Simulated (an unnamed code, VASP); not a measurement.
**Cross-check of ZrSeS between VASP and the unnamed code**

Wanted: the spread between two codes on one cell, functional and k mesh. The cell is taken from a series of runs on this material, whose earlier steps may have relaxed, scaled, displaced or heated it; both programs get it as it stands.

Program: the unnamed code. Level of theory: plane waves, with VASP 6.6.1 beside it; PBEsol. Results are calculated unless marked as measured.

## Step 1: Starting point

The cell holds 3 atoms: 1 Zr, 1 S and 1 Se. Its edges and angles: a = 3.685 Å, b = 3.685 Å, c = 30.000 Å, α = 90.0°, β = 90.0°, γ = 120.0°. Vacuum lies along c.

Coordinates:

```xyz
3
Lattice="3.6853 0.0000 0.0000 -1.8427 3.1916 0.0000 0.0000 0.0000 30.0000" Properties=species:S:1:pos:R:3
Zr    0.0000    0.0000   10.0478
S     0.0000    2.1277   11.4378
Se    1.8427    1.0639    8.4144
```

## Step 2: VASP: zone-centre phonons, PBEsol

Second derivatives magnify differences that forces hide, and they need a tight electronic threshold.

Lines of VASP's logs that name or quote its potential files are left out.

Contents of INCAR:

```
SYSTEM = ZrSeS
PREC = Accurate
ENCUT = 500
EDIFF = 1E-08
NELM = 120
ISMEAR = 0
SIGMA = 0.01
LREAL = .FALSE.
ALGO = Normal
GGA = PS
NBANDS = 18
LASPH = .TRUE.
LORBIT = 11
LWAVE = .FALSE.
LCHARG = .FALSE.
ISIF = 2
LDIPOL = .TRUE.
IDIPOL = 3
DIPOL = 0.5 0.5 0.332
LVHAR = .TRUE.
IBRION = 8
GGA_COMPAT = .FALSE.
EFERMI = MIDGAP
NELMDL = -8
KPAR = 2
```

Contents of POSCAR:

```
ZrSeS
1.0
    3.6853341510      0.0000000000      0.0000000000
   -1.8426670755      3.1915929962      0.0000000000
    0.0000000000      0.0000000000     30.0000000000
Zr S Se
1 1 1
Direct
    0.0000000000      0.0000000000      0.3349282258
    0.3333333333      0.6666666667      0.3812583963
    0.6666666667      0.3333333333      0.2804800446
```

Contents of KPOINTS:

```
Automatic mesh
0
Gamma
12 12 1
0 0 0
```

Potentials, in the order of the species: Zr_sv, S and Se (PBE family, release 64).

On the command line:

```sh
> mpirun -np 2 vasp_std
```

Numbers of over 12 decimals in the logs are rounded to 6 here.

What it wrote:

```text
[banner, memory and clock lines left out]
running    2 mpi-ranks, on    1 nodes
 distrk:  each k-point on    1 cores,    2 groups
 distr:  one band on    1 cores,    1 groups

 POSCAR found type information on POSCAR ZrS Se
 POSCAR found :  3 types and       3 ions
|                                                                             |
|               ----> ADVICE to this user running VASP <----                  |
|                                                                             |
|     You enforced a specific xc type in the INCAR file but a different       |
|     [... a line on the potential file left out ...]
|     I HOPE YOU KNOW WHAT YOU ARE DOING!                                     |
|                                                                             |

 LDA part: xc-table for (Slater+PW92), standard interpolation
 POSCAR, INCAR and KPOINTS ok, starting setup
 FFT: planning ... GRIDC
 FFT: planning ... GRID_SOFT
 FFT: planning ... GRID
 WAVECAR not read
 entering main loop
       N       E                     dE             d eps       ncg     rms          rms(c)
DAV:   1     0.171858235071E+03    0.17186E+03   -0.97633E+03   884   0.934E+02
DAV:   2    -0.139452508510E+01   -0.17325E+03   -0.16994E+03   946   0.211E+02
DAV:   3    -0.227195239023E+02   -0.21325E+02   -0.21239E+02  1232   0.694E+01
DAV:   4    -0.234002226345E+02   -0.68070E+00   -0.67972E+00   968   0.112E+01
DAV:   5    -0.234254296434E+02   -0.25207E-01   -0.25196E-01  1144   0.200E+00
DAV:   6    -0.234257812408E+02   -0.35160E-03   -0.35155E-03   968   0.264E-01
DAV:   7    -0.234257924193E+02   -0.11179E-04   -0.11178E-04  1144   0.395E-02
DAV:   8    -0.234257926207E+02   -0.20142E-06   -0.20138E-06  1000   0.617E-03    0.156E+01
DAV:   9    -0.217368633154E+02    0.16889E+01   -0.57119E+00   746   0.134E+01    0.690E+00
DAV:  10    -0.216461276515E+02    0.90736E-01   -0.64411E-01  1006   0.430E+00    0.247E+00
DAV:  11    -0.216434916352E+02    0.26360E-02   -0.78005E-02   904   0.168E+00    0.707E-01
DAV:  12    -0.216414430385E+02    0.20486E-02   -0.96346E-03   928   0.714E-01    0.284E-01
DAV:  13    -0.216408336995E+02    0.60934E-03   -0.14650E-03   960   0.247E-01    0.116E-01
DAV:  14    -0.216405323475E+02    0.30135E-03   -0.29614E-04   984   0.947E-02    0.396E-02
[...]
DAV:  24    -0.216411642919E+02   -0.15100E-05   -0.11217E-08   824   0.522E-04    0.242E-04
DAV:  25    -0.216411691277E+02   -0.48358E-05   -0.14759E-07   796   0.910E-04    0.195E-04
DAV:  26    -0.216411705110E+02   -0.13832E-05   -0.19748E-08   814   0.349E-04    0.950E-05
DAV:  27    -0.216411713061E+02   -0.79509E-06   -0.73801E-09   750   0.249E-04    0.101E-04
DAV:  28    -0.216411714885E+02   -0.18240E-06    0.76088E-11   704   0.109E-04    0.284E-05
DAV:  29    -0.216411715421E+02   -0.53605E-07    0.73516E-10   620   0.537E-05    0.219E-05
DAV:  30    -0.216411715537E+02   -0.11659E-07    0.92127E-10   584   0.225E-05    0.102E-05
DAV:  31    -0.216411715607E+02   -0.69554E-08    0.94359E-10   578   0.206E-05
   1 F= -.21641172E+02 E0= -.21641172E+02  d E =0.000000E+00
 Linear response reoptimize wavefunctions to high precision
DAV:   1    -0.216411715616E+02   -0.95611E-09    0.96929E-10   578   0.746E-06
DAV:   2    -0.216411715616E+02    0.67303E-10    0.97393E-10   472   0.273E-06
 Linear response DOF=           6
 Linear response progress:
  Degree of freedom:   1/  6
       N       E                     dE             d eps       ncg     rms          rms(c)
RMM:   1    -0.716040712153E+00   -0.71604E+00    0.30161E+00  2947   0.147E+01
RMM:   2    -0.662735279043E+00    0.53305E-01   -0.21749E-01  4263   0.286E+00    0.231E-01
RMM:   3    -0.664965195446E+00   -0.22299E-02   -0.40022E-02  5115   0.907E-01    0.957E-02
RMM:   4    -0.667481268237E+00   -0.25161E-02   -0.95284E-03  6531   0.326E-01    0.553E-02
RMM:   5    -0.667809818488E+00   -0.32855E-03   -0.52614E-04  6634   0.104E-01    0.226E-02
RMM:   6    -0.667759622147E+00    0.50196E-04   -0.13346E-04  6751   0.537E-02    0.454E-03
[...]
RMM:  13    -0.803501754815E+00   -0.13595E-04   -0.12813E-05  1683   0.426E-03    0.815E-04
RMM:  14    -0.803501771829E+00   -0.17014E-07   -0.10356E-05  1743   0.292E-03    0.284E-04
RMM:  15    -0.803496584235E+00    0.51876E-05   -0.87295E-06  1729   0.232E-03    0.171E-04
RMM:  16    -0.803492000829E+00    0.45834E-05   -0.88534E-06  1759   0.173E-03    0.147E-04
RMM:  17    -0.803486323963E+00    0.56769E-05   -0.66963E-06  1787   0.135E-03    0.772E-05
RMM:  18    -0.803481149913E+00    0.51740E-05   -0.88313E-06  1744   0.111E-03    0.469E-05
RMM:  19    -0.803479944286E+00    0.12056E-05   -0.75743E-06  1779   0.913E-04    0.235E-05
RMM:  20    -0.803479318562E+00    0.62572E-06   -0.66624E-06  1818   0.772E-04    0.322E-05
RMM:  21    -0.803479447640E+00   -0.12908E-06   -0.63142E-06  1819   0.663E-04    0.528E-05
RMM:  22    -0.803478512735E+00    0.93490E-06   -0.53372E-06  1556   0.602E-04    0.550E-05
RMM:  23    -0.803478297127E+00    0.21561E-06   -0.47030E-06  1690   0.520E-04    0.622E-05
RMM:  24    -0.803478131629E+00    0.16550E-06   -0.41307E-06  1681   0.462E-04    0.670E-05
RMM:  25    -0.803477907764E+00    0.22387E-06   -0.36617E-06  1590   0.417E-04    0.623E-05
 first order change of Fermi-energy   0.15085E+01
[...]
RMM:  17    -0.104110402737E+00   -0.30869E-08   -0.90009E-08  6874   0.131E-05    0.884E-07
 first order change of Fermi-energy  -0.28581E-01
 force on displaced ion       2 direction 1 :  -4.955   0.001   0.002
 Linear response progress:
  Degree of freedom:   4/  6
       N       E                     dE             d eps       ncg     rms          rms(c)
RMM:   1    -0.165615370085E+00   -0.16562E+00   -0.17979E-01  1772   0.191E+00
RMM:   2    -0.135825103104E+00    0.29790E-01   -0.20283E-02  1330   0.637E-01    0.275E-01
RMM:   3    -0.133468654625E+00    0.23564E-02   -0.67887E-03  1297   0.312E-01    0.177E-01
[... 3 lines left out ...]
RMM:   7    -0.133790777664E+00   -0.39958E-04   -0.16341E-05  1609   0.146E-02    0.422E-03
RMM:   8    -0.133835796745E+00   -0.45019E-04   -0.18234E-05  1593   0.850E-03    0.174E-03
RMM:   9    -0.133861607795E+00   -0.25811E-04   -0.20598E-05  1667   0.460E-03    0.120E-03
RMM:  10    -0.133887868675E+00   -0.26261E-04   -0.19823E-06  1553   0.295E-03    0.596E-04
RMM:  11    -0.133905914274E+00   -0.18046E-04   -0.53230E-06  1604   0.214E-03    0.335E-04
RMM:  12    -0.133913615370E+00   -0.77011E-05   -0.44042E-06  1609   0.151E-03    0.205E-04
RMM:  13    -0.133916705306E+00   -0.30899E-05   -0.83521E-07  1626   0.955E-04    0.119E-04
RMM:  14    -0.133916856873E+00   -0.15157E-06    0.32822E-07  1621   0.682E-04    0.964E-05
RMM:  15    -0.133915255145E+00    0.16017E-05   -0.35761E-07  1626   0.467E-04    0.455E-05
RMM:  16    -0.133914243041E+00    0.10121E-05   -0.41639E-07  1571   0.314E-04    0.543E-05
RMM:  17    -0.133913715195E+00    0.52785E-06   -0.17655E-07  1711   0.152E-04    0.237E-05
RMM:  18    -0.133913496276E+00    0.21892E-06    0.37160E-07  1755   0.724E-05    0.187E-05
RMM:  19    -0.133912980229E+00    0.51605E-06   -0.74002E-08  1506   0.598E-05    0.133E-05
RMM:  20    -0.133912757155E+00    0.22307E-06   -0.14384E-07  1534   0.449E-05    0.547E-06
RMM:  21    -0.133912735660E+00    0.21495E-07   -0.86072E-08  1592   0.291E-05    0.162E-06
RMM:  22    -0.133912736210E+00   -0.54974E-09   -0.87657E-08  1633   0.161E-05    0.165E-06
 first order change of Fermi-energy  -0.12761E+01
 force on displaced ion       2 direction 3 :   0.000  -0.000  -2.608
 Linear response progress:
  Degree of freedom:   5/  6
       N       E                     dE             d eps       ncg     rms          rms(c)
RMM:   1    -0.846632213318E-01   -0.84663E-01   -0.22138E-02  6796   0.124E+00
RMM:   2    -0.784240006362E-01    0.62392E-02   -0.79945E-03  5263   0.378E-01    0.917E-02
RMM:   3    -0.787844503637E-01   -0.36045E-03   -0.11894E-03  5812   0.132E-01    0.535E-02
RMM:   4    -0.792193605161E-01   -0.43491E-03   -0.32348E-04  5618   0.807E-02    0.977E-03
RMM:   5    -0.791950583133E-01    0.24302E-04   -0.10557E-04  6282   0.330E-02    0.602E-03
RMM:   6    -0.792003347801E-01   -0.52765E-05   -0.22545E-05  6644   0.146E-02    0.330E-03
RMM:   7    -0.792109879472E-01   -0.10653E-04   -0.15195E-06  6872   0.656E-03    0.207E-03
RMM:   8    -0.792153563651E-01   -0.43684E-05   -0.90478E-06  6698   0.354E-03    0.446E-04
RMM:   9    -0.792170091057E-01   -0.16527E-05    0.46803E-06  6970   0.176E-03    0.293E-04
RMM:  10    -0.792173331753E-01   -0.32407E-06   -0.21766E-06  7074   0.886E-04    0.766E-05
RMM:  11    -0.792174571507E-01   -0.12398E-06    0.13135E-06  7127   0.450E-04    0.727E-05
RMM:  12    -0.792175030707E-01   -0.45920E-07   -0.81587E-07  6911   0.247E-04    0.459E-05
RMM:  13    -0.792173903688E-01    0.11270E-06    0.33285E-07  6889   0.142E-04    0.208E-05
RMM:  14    -0.792174217486E-01   -0.31380E-07   -0.29439E-07  7182   0.814E-05    0.111E-05
RMM:  15    -0.792174246019E-01   -0.28533E-08    0.72273E-08  7292   0.430E-05    0.118E-05
 first order change of Fermi-energy  -0.16189E+00
 force on displaced ion       3 direction 1 :  -3.430  -0.001  -0.001
 Linear response progress:
  Degree of freedom:   6/  6
       N       E                     dE             d eps       ncg     rms          rms(c)
RMM:   1    -0.138528995759E+00   -0.13853E+00   -0.89958E-02  1783   0.156E+00
RMM:   2    -0.112902110067E+00    0.25627E-01   -0.11271E-02  1333   0.553E-01    0.209E-01
RMM:   3    -0.111037156560E+00    0.18650E-02   -0.56232E-03  1297   0.269E-01    0.119E-01
RMM:   4    -0.110969777020E+00    0.67380E-04   -0.56788E-04  1393   0.108E-01    0.730E-02
RMM:   5    -0.111181112502E+00   -0.21134E-03   -0.24158E-04  1518   0.580E-02    0.209E-02
RMM:   6    -0.111268044828E+00   -0.86932E-04   -0.64905E-05  1590   0.278E-02    0.984E-03
RMM:   7    -0.111330032417E+00   -0.61988E-04   -0.84449E-06  1593   0.149E-02    0.516E-03
RMM:   8    -0.111396408941E+00   -0.66377E-04   -0.58260E-06  1507   0.975E-03    0.229E-03
RMM:   9    -0.111412880363E+00   -0.16471E-04   -0.31333E-07  1640   0.463E-03    0.119E-03
RMM:  10    -0.111452165337E+00   -0.39285E-04   -0.43295E-06  1484   0.388E-03    0.674E-04
RMM:  11    -0.111470227558E+00   -0.18062E-04   -0.26899E-06  1588   0.258E-03    0.434E-04
RMM:  12    -0.111476021081E+00   -0.57935E-05   -0.92155E-07  1660   0.142E-03    0.244E-04
RMM:  13    -0.111478861973E+00   -0.28409E-05   -0.26394E-07  1590   0.102E-03    0.135E-04
RMM:  14    -0.111478867404E+00   -0.54306E-08    0.15604E-06  1578   0.865E-04    0.128E-04
[...]
RMM:  20    -0.111475216686E+00    0.19376E-06   -0.14399E-07  1526   0.413E-05    0.433E-06
RMM:  21    -0.111475216039E+00    0.64716E-09   -0.12834E-07  1695   0.211E-05    0.406E-06
RMM:  22    -0.111475241843E+00   -0.25804E-07   -0.38040E-08  1592   0.129E-05    0.130E-06
RMM:  23    -0.111475261733E+00   -0.19890E-07   -0.61609E-09  1593   0.877E-06    0.715E-07
RMM:  24    -0.111475307233E+00   -0.45500E-07   -0.83663E-09  1555   0.662E-06    0.519E-07
RMM:  25    -0.111475360408E+00   -0.53175E-07   -0.24868E-08  1522   0.545E-06    0.570E-07
RMM:  26    -0.111475383825E+00   -0.23417E-07   -0.22880E-09  1426   0.432E-06    0.370E-07
RMM:  27    -0.111475390948E+00   -0.71230E-08   -0.90963E-09  1302   0.390E-06    0.165E-07
 first order change of Fermi-energy  -0.69933E+00
 force on displaced ion       3 direction 3 :  -0.000  -0.000  -2.857
 Linear response finished
```

Parts of OUTCAR (step 2):

```text
ion  position               nearest neighbor table
   1  0.000  0.000  0.335-   2 2.54   2 2.54   2 2.54   3 2.68   3 2.68   3 2.68
   2  0.333  0.667  0.381-   1 2.54   1 2.54   1 2.54
   3  0.667  0.333  0.280-   1 2.68   1 2.68   1 2.68

  LATTYP: Found a hexagonal cell.
 ALAT       =     3.6853341510
 C/A-ratio  =     8.1403744602

 Subroutine GETGRP returns: Found  6 space group operations
 (whereof  6 operations were pure point group operations)

The static configuration has the point symmetry C_3v.

 Found     19 irreducible k-points:

   k-points           NKPTS =     19   k-points in BZ     NKDIM =     19   number of bands    NBANDS=     18

   dimension x,y,z NGX =    28 NGY =   28 NGZ =  224
   dimension x,y,z NGXF=    56 NGYF=   56 NGZF=  448

   ENCUT  =  500.0 eV  36.75 Ry    6.06 a.u.   6.72  6.72 54.70*2*pi/ulx,y,z

   NELECT =      24.0000    total number of electrons

 k-points in reciprocal lattice and weights: Automatic mesh
   0.00000000  0.00000000  0.00000000       0.007
   0.08333333  0.00000000  0.00000000       0.042
   0.16666667  0.00000000  0.00000000       0.042
   0.25000000 -0.00000000  0.00000000       0.042
   0.33333333  0.00000000  0.00000000       0.042
   0.41666667  0.00000000  0.00000000       0.042
   0.50000000 -0.00000000  0.00000000       0.021
   0.08333333  0.08333333  0.00000000       0.042
   0.16666667  0.08333333  0.00000000       0.083
[...]
0.33333333  0.25000000  0.00000000       0.083
   0.33333333  0.33333333  0.00000000       0.014

 dipolmoment           0.000000      0.000000     -0.003923 electrons x Angstroem

 average (electrostatic) potential at core
       1 -87.5487       2 -94.6238       3 -60.8614

  Total        0.0384596      0.0384596      0.0487802      0.0000000      0.0000000      0.0000000
  in kB        0.1746263      0.1746263      0.2214872      0.0000000      0.0000000      0.0000000
  external PRESSURE =       0.1902466 kB  Pullay stress =       0.0000000 kB

  energy-cutoff  :      500.00
  volume of cell :      352.86
      direct lattice vectors                 reciprocal lattice vectors
     3.685334151  0.000000000  0.000000000     0.271345815  0.156661580  0.000000000
    -1.842667076  3.191592996  0.000000000     0.000000000  0.313323159  0.000000000
     0.000000000  0.000000000 30.000000000     0.000000000  0.000000000  0.033333333

 POSITION                                       TOTAL-FORCE (eV/Angst)
 -----------------------------------------------------------------------------------
      0.00000      0.00000     10.04785        -0.000000     -0.000000      0.006981
     -0.00000      2.12773     11.43775         0.000000     -0.000000      0.018592
      1.84267      1.06386      8.41440        -0.000000      0.000000     -0.025573
 -----------------------------------------------------------------------------------
    total drift:                               -0.000000     -0.000000      0.000003

 Eigenvectors and eigenvalues of the dynamical matrix
 ----------------------------------------------------

   1 f  =   11.055226 THz    69.462036 2PiTHz  368.762657 cm-1    45.720722 meV
             X         Y         Z           dx          dy          dz
      0.000000  0.000000 10.047847    -0.000000    0.000000   -0.956139
     -0.000000  2.127729 11.437752     0.000000    0.000000    0.277955
      1.842667  1.063864  8.414401     0.000000   -0.000000    0.092406

   2 f  =    7.257445 THz    45.599873 2PiTHz  242.082312 cm-1    30.014368 meV
             X         Y         Z           dx          dy          dz
      0.000000  0.000000 10.047847     0.000000   -0.000000   -0.136207
     -0.000000  2.127729 11.437752     0.000000   -0.000000   -0.701198
      1.842667  1.063864  8.414401    -0.000000   -0.000000    0.699835

   3 f  =    6.706715 THz    42.139531 2PiTHz  223.711923 cm-1    27.736731 meV
             X         Y         Z           dx          dy          dz
      0.000000  0.000000 10.047847    -0.259957   -0.000066   -0.000000
     -0.000000  2.127729 11.437752     0.916026    0.000231    0.000000
      1.842667  1.063864  8.414401    -0.305481   -0.000077   -0.000000

   4 f  =    6.706715 THz    42.139531 2PiTHz  223.711923 cm-1    27.736731 meV
             X         Y         Z           dx          dy          dz
      0.000000  0.000000 10.047847    -0.000066    0.259957   -0.000000
     -0.000000  2.127729 11.437752     0.000231   -0.916026    0.000000
      1.842667  1.063864  8.414401    -0.000077    0.305481    0.000000

   5 f  =    3.538178 THz    22.231026 2PiTHz  118.020904 cm-1    14.632721 meV
             X         Y         Z           dx          dy          dz
      0.000000  0.000000 10.047847    -0.696736   -0.000110    0.000000
     -0.000000  2.127729 11.437752     0.041100    0.000007   -0.000000
      1.842667  1.063864  8.414401     0.716149    0.000113    0.000000

   6 f  =    3.538178 THz    22.231026 2PiTHz  118.020904 cm-1    14.632721 meV
             X         Y         Z           dx          dy          dz
      0.000000  0.000000 10.047847    -0.000110    0.696736   -0.000000
     -0.000000  2.127729 11.437752     0.000007   -0.041100   -0.000000
      1.842667  1.063864  8.414401     0.000113   -0.716149   -0.000000

   7 f/i=    0.015265 THz     0.095910 2PiTHz    0.509170 cm-1     0.063129 meV
             X         Y         Z           dx          dy          dz
      0.000000  0.000000 10.047847    -0.630426   -0.222584   -0.000000
     -0.000000  2.127729 11.437752    -0.376246   -0.132841   -0.000000
      1.842667  1.063864  8.414401    -0.591745   -0.208927   -0.000000

   8 f/i=    0.015265 THz     0.095910 2PiTHz    0.509170 cm-1     0.063129 meV
             X         Y         Z           dx          dy          dz
      0.000000  0.000000 10.047847    -0.222584    0.630426    0.000000
     -0.000000  2.127729 11.437752    -0.132841    0.376246    0.000000
      1.842667  1.063864  8.414401    -0.208927    0.591745    0.000000

   9 f/i=    5.989223 THz    37.631397 2PiTHz  199.778972 cm-1    24.769425 meV
             X         Y         Z           dx          dy          dz
      0.000000  0.000000 10.047847    -0.000000    0.000000   -0.259318
     -0.000000  2.127729 11.437752     0.000000    0.000000   -0.656553
      1.842667  1.063864  8.414401     0.000000    0.000000   -0.708302

 ELASTIC MODULI CONTR FROM IONIC RELAXATION (kBar)
 Direction    XX          YY          ZZ          XY          YZ          ZX
 --------------------------------------------------------------------------------
 XX         -92.7107    -55.7265   -129.6371      0.0000     50.4466     -0.0000
 YY         -55.7265    -92.7107   -129.6371     -0.0000    -50.4466      0.0000
 ZZ        -129.6371   -129.6371   -227.1011      0.0000      0.0000     -0.0000
 XY           0.0000     -0.0000      0.0000    -18.4921     -0.0000     46.0112
 YZ          50.4466    -50.4466      0.0000     -0.0000   -145.8577      0.0000
 ZX          -0.0000      0.0000     -0.0000     46.0112      0.0000   -120.1692
 --------------------------------------------------------------------------------

 vacuum level on the upper side and lower side of the slab         2.072         2.132
```

The gap is read on the k-mesh alone, so it is an upper bound where the band edges lie off the mesh. Energies printed during the response cycles are not total energies of the cell. The PAW data sets were made with PBE, which is usual practice but a small mismatch for other functionals.

## Correction: the dipole correction in a response run

The input of VASP's phonon run in step 2 combines linear response (IBRION = 8) with the dipole correction (LDIPOL). VASP doesn't warn of that, but in this version the combination can spoil the modes that move atoms along the normal. The modes show it: a free slab can be moved in any direction at no cost, so three of them must be zero, yet only two lie within 10 cm⁻¹ of zero.

The rerun leaves the dipole correction out. Changes to INCAR:

```diff
-LDIPOL = .TRUE.
-IDIPOL = 3
-DIPOL = 0.5 0.5 0.332
-LVHAR = .TRUE.
-KPAR = 2
+KPAR = 8
```

KPAR shares the k points among the ranks. Before and after:

| run | LDIPOL |
| --- | --- |
| first run | on |
| rerun | off |
| finite displacements | on |

The modes in cm⁻¹, with imaginary ones negative and each column sorted, so that a row need not be the same vibration throughout:

| no. | first run | rerun | finite displacements |
| --- | --- | --- | --- |
| 1 | -199.8 | 0.0 | -0.1 |
| 2 | -0.5 | 0.0 | -0.1 |
| 3 | -0.5 | 0.0 | 0.0 |
| 4 | 118.0 | 117.5 | 117.5 |
| 5 | 118.0 | 117.5 | 117.5 |
| 6 | 223.7 | 223.6 | 223.6 |
| 7 | 223.7 | 223.6 | 223.6 |
| 8 | 242.1 | 228.1 | 228.1 |
| 9 | 368.8 | 319.4 | 320.0 |

Finite displacements (IBRION = 6) are an independent check, and do work with the dipole correction. Row by row, the rerun and that check differ by at most 0.6 cm⁻¹. The first run was on 2 MPI ranks of AMD EPYC 7R43 (Zen 3), shared host. The new runs used another build of VASP 6.6.1, on 8 MPI ranks of AMD EPYC (Zen 5) in a virtual machine, shared host.

Row by row, the first run and the rerun differ most at no. 1 (-199.8 against 0.0 cm⁻¹), no. 8 (242.1 against 228.1 cm⁻¹) and no. 9 (368.8 against 319.4 cm⁻¹). The new values replace the first ones. The other numbers above are still those of the first settings.

(Part 1 of 2 ends here.)

[Lines on the potential files, build, host, timing and source positions are cut from VASP's logs without a mark.]

[Logs are printed without paths, hosts, clocks, repeated set-up lines and the standing remarks that a program may print on its own settings, such as how far it seeks lower states.]

[Hosts, paths, dates, database ids (printed as entryN), source tags and the programs' standing remarks are cut or masked in the printed files.]

[VASP runs that did not converge can be left out without a line of their own.]
